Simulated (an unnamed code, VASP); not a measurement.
# One calculation of MgO, two programs

INCAR

```
SYSTEM = MgO
ALGO = Normal
EDIFF = 1E-6
ENCUT = 600
GGA = CA
GGA_COMPAT = .FALSE.
ISIF = 2
ISMEAR = 0
LASPH = .TRUE.
LCHARG = .FALSE.
LREAL = .FALSE.
LWAVE = .FALSE.
NBANDS = 15
NELM = 120
PREC = Accurate
SIGMA = 0.05
```

KPOINTS

```
k-points
0
G
  9 9 8
  0 0 0
```

POSCAR

```
MgO
1.0
    2.9380209034      0.0000000000      0.0000000000
   -1.4690104517      2.5444007392      0.0000000000
    0.0000000000      0.0000000000      2.7600704000
Mg O
1 1
Direct
    0.0000000000      0.0000000000      0.0000000000
    0.3333333333      0.6666666667      0.5000000000
```

Input for the unnamed code:

```yaml
crystal:
  lattice:
    - [2.9380209034, 0.0, 0.0]
    - [-1.4690104517, 2.5444007392, 0.0]
    - [0.0, 0.0, 2.7600704]
  atoms:
    - { symbol: Mg, position: [0.0, 0.0, 0.0] }
    - { symbol: O, position: [0.3333333333, 0.6666666667, 0.5] }
basis:
  ecutwfc: 420
kpoints:
  mp_grid: { grid: [9, 9, 8] }
hamiltonian:
  xc: lda
scf:
  occupations: { method: gaussian, width: 0.05 }
output:
  forces: true
  stress: true
  eigenvalues: true
```

Change from the starting cell: strain +0.000 along x and y, +0.030 along z, atoms carried along.

Alike in both runs: task single point; functional LDA; k mesh 9 × 9 × 8; occupations gaussian, width 0.05 eV; no spin polarisation.

```csv
,VASP,unnamed code
version,VASP 6.6.1,unnamed code
potentials or method,"VASP PAW LDA potentials, release 64 (Mg_sv, O), cutoff 600 eV","scalar-relativistic, plane waves, PAW"
valence electrons in the cell,16,16
```

VASP gave:

```
gap on the k mesh at the Fermi level (eV) : 2.67
least direct gap on the mesh (eV)         : 3.11
```

Which values does the unnamed code return?

gap on the k mesh at the Fermi level (eV): 2.65; least direct gap on the mesh (eV): 3.08.

LDA's correlation is that of Perdew and Zunger in VASP and of Perdew and Wang (1992) in the unnamed code.

Noted on VASP's run: the cutoff is short for stress, so the pressure is rough.

Follow-up:

A setting needs another look in the VASP run above. ENCUT = 600 eV leaves little margin over the default cutoff (ENMAX) of the Mg_sv potential. An incomplete basis shows most in the stress, where it acts as a false pressure (Pulay stress), and so also in a relaxed cell. The usual choice for stresses is about 1.3 times the largest ENMAX.

So the calculation was run again with this line in the INCAR, all else as before:

```
ENCUT = 650
```

|  | first run | second run |
| --- | --- | --- |
| pressure (GPa) | -13.17 | -13.48 |
| gap on the k mesh (eV) | 2.67 | 2.67 |

With the change the pressure falls by 0.31 GPa. As far as this setting goes, the second run's values are the better ones. The other settings and the input cell are as before, and weren't tested.

Both runs used VASP 6.6.1, the later one in a build with local bug fixes that don't change this comparison.

Launch command of the VASP run:

```sh
cat potpaw_LDA.64/Mg_sv/POTCAR potpaw_LDA.64/O/POTCAR > POTCAR
mpirun -np 1 vasp_std > vasp.out
```
